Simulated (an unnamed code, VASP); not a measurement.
## Pt in VASP and in the unnamed code

The input INCAR:

```
PREC = Accurate
ENCUT = 600
EDIFF = 1E-6
ISMEAR = 0
SIGMA = 0.1
LREAL = False
LASPH = True
NELM = 80
ALGO = Fast
ISIF = 3
LWAVE = False
LCHARG = False
GGA = PS
IBRION = 2
NSW = 100
EDIFFG = -0.01
```

The input KPOINTS:

```
Automatic mesh
0
Gamma
  21 21 6
```

The input POSCAR:

```
Pt
1.0
    2.7077779377      0.0000000000      0.0000000000
   -1.3538889689      2.3450044818      0.0000000000
    0.0000000000      0.0000000000      9.8383077626
Pt
4
Direct
    0.3333333333      0.6666666667      0.3812846088
    0.6666666667      0.3333333333      0.8812846088
    0.6666666667      0.3333333333      0.6187153912
    0.3333333333      0.6666666667      0.1187153912
```

Input for the unnamed code:

```yaml
crystal:
  lattice:
    - [2.7077779377, 0.0, 0.0]
    - [-1.3538889689, 2.3450044818, 0.0]
    - [0.0, 0.0, 9.8383077626]
  atoms:
    - { symbol: Pt, position: [0.3333333333, 0.6666666667, 0.3812846088] }
    - { symbol: Pt, position: [0.6666666667, 0.3333333333, 0.8812846088] }
    - { symbol: Pt, position: [0.6666666667, 0.3333333333, 0.6187153912] }
    - { symbol: Pt, position: [0.3333333333, 0.6666666667, 0.1187153912] }
basis:
  ecutwfc: 420
kpoints:
  mp_grid: { grid: [21, 21, 6] }
hamiltonian:
  xc: pbesol
scf:
  occupations: { method: gaussian, width: 0.1 }
output:
  forces: true
  stress: true
  eigenvalues: true
relax:
  adjacent_minimum: "off"
  f_tol: 0.01
  max_steps: 80
  cell: { stress_tol: 0.05 }
```

Alike in both runs: task relaxation of cell and atoms; functional PBEsol; k mesh 21 × 21 × 6; occupations gaussian, width 0.1 eV; no spin polarisation.

|  | VASP | unnamed code |
| --- | --- | --- |
| version | VASP 6.6.1 | unnamed code |
| potentials or method | VASP PAW PBE potentials, release 64 (Pt), cutoff 600 eV | scalar-relativistic, plane waves, PAW |
| valence electrons in the cell | 40 | 72 |

The unnamed code gave:

```
gap on the k mesh at the Fermi level, each at its own relaxed structure (eV)  : none
relaxed volume (Å³/atom)                                                      : 15.62
relaxed length of the cell vector where the two differ most in proportion (Å) : 9.828
```

Which values does VASP return?

gap on the k mesh at the Fermi level, each at its own relaxed structure (eV): none; relaxed volume (Å³/atom): 15.59; relaxed length of the cell vector where the two differ most in proportion (Å): 9.822.

VASP's potentials were made for PBE, not for PBEsol. A gap of «none» marks a metal or a gap that the smearing closes. VASP's potentials hold 40 valence electrons a cell and the unnamed code's 72, so a difference there can come from the potentials and not from the codes.

Spin-orbit coupling is off throughout. Noted on VASP's run: too few bands were computed for a metal, which may touch its energy and stress.

A closer look at the VASP input:

There is a warning in the output of the VASP run above:

```
Your highest band is occupied at some k-points! Unless you are
performing a calculation for an insulator or semiconductor, without
unoccupied bands, you have included TOO FEW BANDS!! Please increase
the parameter NBANDS in file INCAR to ensure that the highest band
is unoccupied at all k-points. It is always recommended to include
a few unoccupied bands to accelerate the convergence of
molecular-dynamics runs (even for insulators or semiconductors),
since the presence of unoccupied bands improves wavefunction
prediction and helps to suppress 'band-crossings'.
```

With 24 bands the highest one wasn't always empty. A run without an empty band can't tell whether further states should be occupied, and if they should, its results are off.

The run was repeated with this line in the INCAR, all else as before:

```
NBANDS = 34
```

The warning no longer appears.

|  | first run | second run |
| --- | --- | --- |
| relaxed volume per atom (Å³) | 15.59 | 15.59 |
| relaxed length of the third cell vector (Å) | 9.822 | 9.823 |

Here the values hardly move, which could only be known by checking.

Both runs used VASP 6.6.1, the later one in a build with local bug fixes.
